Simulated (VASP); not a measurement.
# C (R-3m): band edges, masses and strain, part 7 of 7

The runs below take C at its given cell and follow the band edges through several levels. The start is a cell from a database of measured crystal structures.

VASP 6.6.1, plane waves and PAW; the level of theory is named at each step.

So far. Step 21 (Bands of the strained cell): The path shows a direct gap of 0.11 eV (valence top between L and B1, conduction bottom between L and B1). Step 23 (Orbitals for bands with HSE06): At this level the gap is 1.54 eV on the k-mesh of the self-consistent run, which can miss the band edges.

The database entry behind the starting cell is an old determination (1942), so it need not match the best structure at ambient conditions.

## Step 24: Bands with HSE06

This step: HSE06; plane waves and PAW (C) (VASP 6.6.1).

A quarter of screened exact exchange corrects much of the semilocal gap error; its cost forces a coarser mesh.

INCAR

```
SYSTEM = C
PREC = Accurate
ENCUT = 520
EDIFF = 1E-06
NELM = 100
ISMEAR = 0
SIGMA = 0.02
LREAL = .FALSE.
ALGO = Normal
LHFCALC = .TRUE.
AEXX = 0.25
GGA = PE
HFSCREEN = 0.2
LASPH = .TRUE.
NBANDS = 10
PRECFOCK = Fast
LORBIT = 11
LWAVE = .FALSE.
LCHARG = .FALSE.
KPAR = 4
ISIF = 2
```

POSCAR

```
C
1.0
    1.2280288660      0.7090027960      3.3470110000
   -1.2280288660      0.7090027960      3.3470110000
    0.0000000000     -1.4180055920      3.3470110000
C
2
Direct
    0.8333786710      0.8333786710      0.8333786710
    0.1666213290      0.1666213290      0.1666213290
```

KPOINTS

```
Automatic mesh
0
Gamma
8 8 8
0 0 0
```

KPOINTS_OPT

```
Line mode
8
Line-mode
Reciprocal
  0.00000000   0.00000000   0.00000000 GAMMA
  0.50000000   0.00000000   0.00000000 L

  0.50000000   0.00000000   0.00000000 L
  0.50000000   0.19658176  -0.19658176 B1

  0.80341824   0.50000000   0.19658176 B
  0.50000000   0.50000000   0.50000000 Z

  0.50000000   0.50000000   0.50000000 Z
  0.00000000   0.00000000   0.00000000 GAMMA

  0.00000000   0.00000000   0.00000000 GAMMA
  0.34829088   0.00000000  -0.34829088 X

  0.65170912   0.34829088   0.00000000 Q
  0.50000000   0.50000000   0.00000000 F

  0.50000000   0.50000000   0.00000000 F
  0.65170912   0.65170912   0.19658176 P1

  0.65170912   0.65170912   0.19658176 P1
  0.50000000   0.50000000   0.50000000 Z

  0.50000000   0.00000000   0.00000000 L
  0.80341824   0.34829088   0.34829088 P
```

PAW data sets: C (PBE family, release 64).

The run starts from files that an earlier step left in the folder.

Run with:

```console
mpirun -np 4 vasp_std
```

The log of the run:

```text
[banner, memory and clock lines left out]
running    4 mpi-ranks, on    1 nodes
 distrk:  each k-point on    1 cores,    4 groups
 distr:  one band on    1 cores,    1 groups

 POSCAR found type information on POSCAR C
 POSCAR found :  1 types and       2 ions
 LDA part: xc-table for (Slater+PW92), standard interpolation
 found WAVECAR, reading the header
 POSCAR, INCAR and KPOINTS ok, starting setup
 FFT: planning ... GRIDC
 FFT: planning ... GRID_SOFT
 FFT: planning ... GRID
 reading WAVECAR
 the WAVECAR file was read successfully
 initial charge from wavefunction
 entering main loop
       N       E                     dE             d eps       ncg     rms          rms(c)
DAV:   1    -0.211893848852E+02   -0.21189E+02   -0.24680E-01  1438   0.391E+00    0.717E-01
DAV:   2    -0.211890580608E+02    0.32682E-03   -0.17033E-03  1460   0.339E-01    0.447E-01
DAV:   3    -0.211883057091E+02    0.75235E-03   -0.74748E-04  1458   0.190E-01    0.238E-01
DAV:   4    -0.211881303845E+02    0.17532E-03   -0.23235E-04  1420   0.108E-01    0.125E-01
DAV:   5    -0.211880890499E+02    0.41335E-04   -0.49518E-05  1450   0.506E-02    0.666E-02
DAV:   6    -0.211880783145E+02    0.10735E-04   -0.10212E-05  1456   0.239E-02    0.357E-02
DAV:   7    -0.211880754321E+02    0.28824E-05   -0.20630E-06  1394   0.112E-02    0.196E-02
DAV:   8    -0.211880746280E+02    0.80417E-06   -0.44503E-07   696   0.565E-03
   1 F= -.21188075E+02 E0= -.21188075E+02  d E =-.695487E-13
 Start KPOINTS_OPT (optional k-point list driver)
k-point batch [1-65\72]
       N       E                     dE             ncg
DAV:   1    -0.986156465752E+03   -0.20951E+05     1308
DAV:   2    -0.287709596022E+04   -0.18909E+04     1614
DAV:   3    -0.295380425998E+04   -0.76708E+02     1566
DAV:   4    -0.295440077925E+04   -0.59652E+00     1656
DAV:   5    -0.295440306197E+04   -0.22827E-02     1638
DAV:   6    -0.295440306914E+04   -0.71740E-05     1708
DAV:   7    -0.295440306917E+04   -0.26728E-07     1578
k-point batch [66-72\72]
       N       E                     dE             ncg
DAV:   1     0.182288122584E+05   -0.31183E+04      140
DAV:   2     0.180146687291E+05   -0.21414E+03      160
DAV:   3     0.180072589801E+05   -0.74097E+01      164
DAV:   4     0.180071972664E+05   -0.61714E-01      204
DAV:   5     0.180071970228E+05   -0.24356E-03      208
DAV:   6     0.180071970223E+05   -0.53965E-06      206
```

Run time: 15 min. Hardware: 4 MPI ranks of AMD EPYC 7R43, shared host; peak memory 1 GiB; 61 min of CPU time.

OUTCAR, selected parts (step 24):

```text
   k-points           NKPTS =     65   k-points in BZ     NKDIM =    512   number of bands    NBANDS=     10

   NELECT =       8.0000    total number of electrons

  exchange ACFDT corr.  =         0.00000000  see jH, gK, PRB 81, 115126

 E-fermi :   3.9735

 k-point     1 :       0.0000    0.0000    0.0000
  band No.  band energies     occupation
      1     -17.5853      2.00000
      2      -3.0522      2.00000
      3       0.7482      2.00000
      4       0.7482      2.00000
      5       9.3466      0.00000
      6      14.1118      0.00000
      7      14.1118      0.00000
      8      17.8615      0.00000
      9      18.9273      0.00000
    ...

  Total       -0.3036780     -0.3036780      0.3304639      0.0000000      0.0000000     -0.0000000
  in kB      -27.8265262    -27.8265262     30.2809633      0.0000000      0.0000000     -0.0000000
  external PRESSURE =      -8.4573630 kB  Pullay stress =       0.0000000 kB

 POSITION                                       TOTAL-FORCE (eV/Angst)
 -----------------------------------------------------------------------------------
      0.00000      0.00000      8.36798         0.000000      0.000000     -0.006182
      0.00000      0.00000      1.67305         0.000000     -0.000000      0.006182
 -----------------------------------------------------------------------------------
    total drift:                                0.000000     -0.000000     -0.000000

  FREE ENERGIE OF THE ION-ELECTRON SYSTEM (eV)
  ---------------------------------------------------
  free  energy   TOTEN  =       -21.1880746280 eV

  energy  without entropy=      -21.1880746280  energy(sigma->0) =      -21.18807463

[... 7 parts as in an earlier step ...]

[... 9 further parts left out ...]
```

Numbers from this step:

* SCF cycles: 8
* free energy (TOTEN): -21.19 eV
* Fermi energy: 3.974 eV
* pressure: -0.8457 GPa
* least gap on mesh and path: 0.8941 eV
* least direct gap on mesh and path: 0.9490 eV
* valence top at k: 0.5, 0.1404, -0.1404
* conduction bottom at k: 0.5, 0.1685, -0.1685
* least direct gap at k: 0.5, 0.1685, -0.1685

The electronic bands at the labelled points (eV, zero at the valence-band top; v1 is the highest filled band, c1 the lowest empty one):

```
          point      v3      v2     v1    c1
              Γ   -7.36   -3.56  -3.56  5.04
0.57 of the way   -9.43   -6.12  -5.12  7.56
              L  -14.81   -7.24  -2.08  2.89
0.57 of the way  -14.07  -10.35  -0.74  1.83
             B1  -13.45  -11.45  -1.27  1.92
      jump to B  -13.45  -11.45  -1.27  1.92
0.43 of the way   -9.07   -7.50  -6.63  7.85
              Z   -9.53   -3.58  -3.58  9.74
0.57 of the way   -8.31   -3.57  -3.57  7.20
              Γ   -7.36   -3.56  -3.56  5.04
0.57 of the way  -10.00   -8.33  -3.84  5.95
              X  -13.91  -11.67  -0.46  1.17
      jump to Q  -13.91  -11.67  -0.46  1.17
0.43 of the way  -14.27   -9.44  -2.10  1.98
              F  -14.72   -7.30  -2.90  2.08
0.43 of the way  -14.58   -7.29  -3.02  2.30
             P1  -14.13   -7.24  -3.41  3.08
0.57 of the way   -8.30   -6.85  -5.15  9.55
              Z   -9.53   -3.58  -3.58  9.74
      jump to L  -14.81   -7.24  -2.08  2.89
0.57 of the way  -14.56   -7.24  -2.76  3.12
              P  -14.13   -7.24  -3.41  3.08
```

The electronic bands as a text plot (rows in eV, shown from -8.0 to 6.9 only; labels by their first letter):

```
    6.6 |   +                                          +
    6.0 |  +             +         +    + ++
    5.3 |++   ++                    ++++
    4.7 |                                             +
    4.1 |
    3.5 |       +       +                   +
    2.9 |        +++                                 +        +++
    2.2 |                                        ++++
    1.6 |           +  +                     ++ +
    1.0 |            ++                        +
    0.4 |
   -0.2 |            **                      ***
   -0.9 |           *
   -1.5 |          *   *                        *
   -2.1 |        **                         *    *            *
   -2.7 |       *                                 ***          *
   -3.3 |*              *      *******               *       *  *
   -4.0 | *   **              *       **  **                *
   -4.6 |  *                 *        **              *    *
   -5.2 |  ***           *              **                **
   -5.8 |   **              **          *               **
   -6.4 |     **          **            **             *
   -7.1 |****   **          *        ***            *** ***   ***
   -7.7 |         *       ***      **             **
         Γ       L    B|B       Z    Γ        X|Q  F P      Z|L P
```

At this level the gap is 0.89 eV.

On this path the gap is indirect, 0.89 eV, with the valence top between L and B1 and the conduction bottom between L and B1. The least direct gap is 0.95 eV.

## Step 25: Outcome

```
gap, PBEsol                                     : 0.0547 eV
gap, HSE06 without spin-orbit coupling          : 0.894 eV
electron masses, over the table's valid entries : 0.025 to 0.17 electron masses
hole masses, over the table's valid entries     : 0.025 to 0.17 electron masses
```

**Reading.** In this R-3m structure the PBEsol gap is 0.05 eV and direct. A later run at the same level meets a smaller gap, 0.048 eV, at a k point that the dense mesh and the path miss, so 0.055 eV is an upper bound. HSE06, on a coarser mesh, gives 0.89 eV, 0.84 eV more. The masses of the two step lengths differ by up to 131 %, so some bands are far from parabolic or cross near the edge, and a single mass describes them poorly. An edge lies off the Cartesian axes of reciprocal space, where x, y and z need not be principal axes, so masses along them can mix longitudinal and transverse values. Stretching all axes by 0.5 % moves the gap by -8 meV. Where a small direct gap sets a mass, a semilocal functional that makes the gap too small makes the mass too light; phonons, excitons and temperature are left out.

## Correction: a gap that belongs to the k points

The gap of the band run in step 24 is read on an 8×8×8 mesh and some extra points. That only samples the bands. Where the band edges lie between the points the gap comes out too wide, and bands that touch or cross can seem to have a gap. VASP doesn't warn of that.

Below, "first run" is the band run in step 24. The reruns are single points on the cell at which that run ended, with a narrow smearing. KPOINTS_OPT then adds 5×5×5 grids round the band edges found so far. The grids follow the edges, and get three times finer whenever they enclose them. Each hybrid run starts from fresh semilocal orbitals, whose time isn't counted. Changes from the first run's INCAR to the rerun's:

```diff
-SIGMA = 0.02
+SIGMA = 0.01
-KPAR = 4
+KPAR = 8
```

KPAR sets how the ranks divide the work, and VASP may round the number of bands up to suit it. The runs side by side ("none" means an overlap, or a gap under 0.02 eV):

| run | k mesh | extra k points | gap (eV) | wall time |
| --- | --- | --- | --- | --- |
| first run | 8×8×8 | 72 | 0.894 | 15 min on 4 ranks |
| the same again | 8×8×8 | 72 | 0.894 | 7.3 min on 8 ranks |
| test | 8×8×8 | 0 | 1.925 | 4.7 min on 4 ranks |
| test | 8×8×8 | 250 | 0.856 | 6.4 min on 8 ranks |
| test | 8×8×8 | 250 | 0.787 | 10 min on 8 ranks |
| test | 8×8×8 | 125 | 0.723 | 6.1 min on 8 ranks |
| test | 8×8×8 | 125 | 0.661 | 5 min on 8 ranks |
| test | 8×8×8 | 125 | 0.661 | 6.3 min on 8 ranks |
| test | 8×8×8 | 125 | 0.294 | 6.9 min on 8 ranks |
| test | 8×8×8 | 125 | 0.138 | 5.1 min on 8 ranks |
| test | 8×8×8 | 125 | 0.138 | 3.6 min on 8 ranks |
| test | 8×8×8 | 125 | 0.123 | 3.7 min on 8 ranks |
| test | 8×8×8 | 250 | 0.040 | 5.7 min on 8 ranks |
| rerun | 8×8×8 | 125 | none | 5.9 min on 8 ranks |

The first run was on 4 MPI ranks of AMD EPYC 7R43 (Zen 3), shared host. The later ones used another build of VASP 6.6.1, on AMD EPYC (Zen 3, Zen 4 and Zen 5) in virtual machines on shared hosts, so their times compare only roughly.

The gap of 0.894 eV came from the sampling. With HSE06, this cell of C has none above 0.02 eV: its bands overlap, touch or nearly touch, so at this level it is a metal or semimetal for practical purposes. Where the text above gives it a gap or calls it not metallic, that holds for the sampled points alone. Effective masses, band edges and slopes of the gap taken at those points don't describe real band edges. Any other gap in this study is an upper bound in the same way, and wasn't redone in this section.

[Lines on the potential files, build, host, timing and source positions are cut from VASP's logs without a mark.]

[Logs are printed without paths, hosts, clocks, repeated set-up lines and the standing remarks that a program may print on its own settings, such as how far it seeks lower states.]

[Hosts, paths, dates, database ids (printed as entryN), source tags and the programs' standing remarks are cut or masked in the printed files.]

[In band tables of VASP the shares of atoms and orbitals are scaled to a sum of 1 inside the atoms' spheres.]

[Gaps and slopes under strain along one axis are those of the sampled path and mesh points; where strain splits equal valleys, another of them can be the edge.]
